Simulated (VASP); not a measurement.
Sb:

```
CELL_PARAMETERS angstrom
0.00000 4.79494 4.79494
4.79494 0.00000 4.79494
4.79494 4.79494 0.00000
ATOMIC_POSITIONS crystal
Sb 0.16667 0.16667 0.83333
Sb 0.83333 0.83333 0.16667
Sb 0.16667 0.83333 0.16667
Sb 0.83333 0.16667 0.83333
Sb 0.83333 0.16667 0.16667
Sb 0.16667 0.83333 0.83333
```

- Program: VASP 6.6.1
- Task: relaxation of cell and atoms
- Functional: PBE
- Potentials or basis: VASP PAW PBE potentials, release 64 (Sb)
- Cutoff: 600 eV
- k mesh: 4 × 4 × 4
- Occupations: gaussian, width 0.1 eV
- Spin: no spin polarisation

At the start: pressure 82.7 GPa; volume 36.75 Å³/atom.

Question: Where does the relaxation end?

Answer: Over 30 steps the energy falls by 6516.3 meV/atom and the volume is 32.07 Å³/atom (-12.7 %); space group Pm-3m (No. 221, to 0.05 Å).

Step by step:
| step | energy change (eV) | largest force (eV/Å) | pressure (GPa) | volume (Å³) |
| --- | --- | --- | --- | --- |
| 1 | 0.0000 | 36.0945 | 82.71 | 220.49 |
| 2 | -28.2153 | 2.4099 | -1.40 | 1548.82 |
| 3 | -28.1203 | 2.4011 | -1.43 | 1511.33 |
| 4 | -28.0156 | 2.3911 | -1.47 | 1468.80 |
| 5 | -28.4163 | 2.3233 | -3.39 | 659.46 |
| 6 | -31.2650 | 1.3148 | -6.38 | 400.76 |
| 7 | -34.8854 | 0.0007 | -8.03 | 301.71 |
| 8 | -37.1517 | 0.4175 | -7.14 | 258.98 |
| 9 | -38.0461 | 0.2648 | -5.33 | 239.22 |
| 10 | -38.3521 | 0.0934 | -3.94 | 229.72 |
| 11 | -38.4572 | 0.0296 | -3.08 | 225.07 |
| 12 | -38.4954 | 0.1077 | -2.60 | 222.77 |
| 13 | -38.5106 | 0.1518 | -2.34 | 221.63 |
| 14 | -38.5171 | 0.1754 | -2.22 | 221.06 |
| 15 | -38.5201 | 0.1874 | -2.15 | 220.77 |
| 16 | -38.5216 | 0.1934 | -2.12 | 220.63 |
| 17 | -38.5223 | 0.1965 | -2.10 | 220.56 |
| 18 | -38.5226 | 0.1981 | -2.10 | 220.52 |
| 19 | -38.5228 | 0.1988 | -2.09 | 220.50 |
| 20 | -38.6265 | 0.5433 | -0.13 | 208.49 |
| 21 | -38.6306 | 0.6289 | 0.40 | 205.77 |
| 22 | -38.7288 | 0.6251 | 0.54 | 201.13 |
| 23 | -38.9802 | 0.5471 | 2.07 | 187.63 |
| 24 | -37.2912 | 2.1046 | 15.74 | 162.46 |
| 25 | -38.9646 | 0.5597 | 2.51 | 186.18 |
| 26 | -39.0590 | 0.2601 | 1.41 | 188.54 |
| 27 | -39.0952 | 0.0137 | 0.52 | 191.07 |
| 28 | -39.0965 | 0.0169 | 0.39 | 191.56 |
| 29 | -39.0966 | 0.0314 | 0.33 | 191.79 |
| 30 | -39.0980 | 0.0147 | 0.15 | 192.44 |

Final structure:
```xyz
6
Lattice="0.0000 4.5823 4.5823 4.5823 0.0000 4.5823 4.5823 4.5823 0.0000" Properties=species:S:1:pos:R:3 pbc="T T T"
Sb    4.5823    4.5823    2.2940
Sb    4.5823    4.5823    6.8707
Sb    4.5823    2.2940    4.5823
Sb    4.5823    6.8707    4.5823
Sb    2.2940    4.5823    4.5823
Sb    6.8707    4.5823    4.5823
```

Timing: the PBE cell relaxation behind this (6 atoms in its input) took 18 min on one MPI rank of AMD EPYC 7R43 (Zen 3). Launch command: `mpirun -np 1 vasp_std > vasp.out`. The host was shared with other jobs.

Follow-up:

The output of the VASP run above holds a warning:

```
Your highest band is occupied at some k-points! Unless you are
performing a calculation for an insulator or semiconductor, without
unoccupied bands, you have included TOO FEW BANDS!! Please increase
the parameter NBANDS in file INCAR to ensure that the highest band
is unoccupied at all k-points. It is always recommended to include
a few unoccupied bands to accelerate the convergence of
molecular-dynamics runs (even for insulators or semiconductors),
since the presence of unoccupied bands improves wavefunction
prediction and helps to suppress 'band-crossings'.
```

With 19 bands the highest one wasn't always empty. A run without an empty band can't tell whether further states should be occupied, and if they should, its results are off.

So the calculation was run again with this line in the INCAR, and nothing else changed:

```
NBANDS = 27
```

The warning no longer appears.

|  | first run | second run |
| --- | --- | --- |
| energy per atom, σ → 0 (eV) | -3.9069 | -3.9120 |
| relaxed volume per atom (Å³) | 32.07 | 32.03 |

With the change the energy per atom falls by 0.0051 eV. As far as this setting goes, the second run's values are the better ones. But the second run ends far from its input cell, whose plane waves it kept, so it should be relaxed again from there. The other settings and the input cell are as before, and weren't tested.

Both runs used VASP 6.6.1, the later one in a build with local bug fixes that don't change this comparison. The second took 22 min on one core of an Intel Xeon Platinum 8375C, on a shared host.
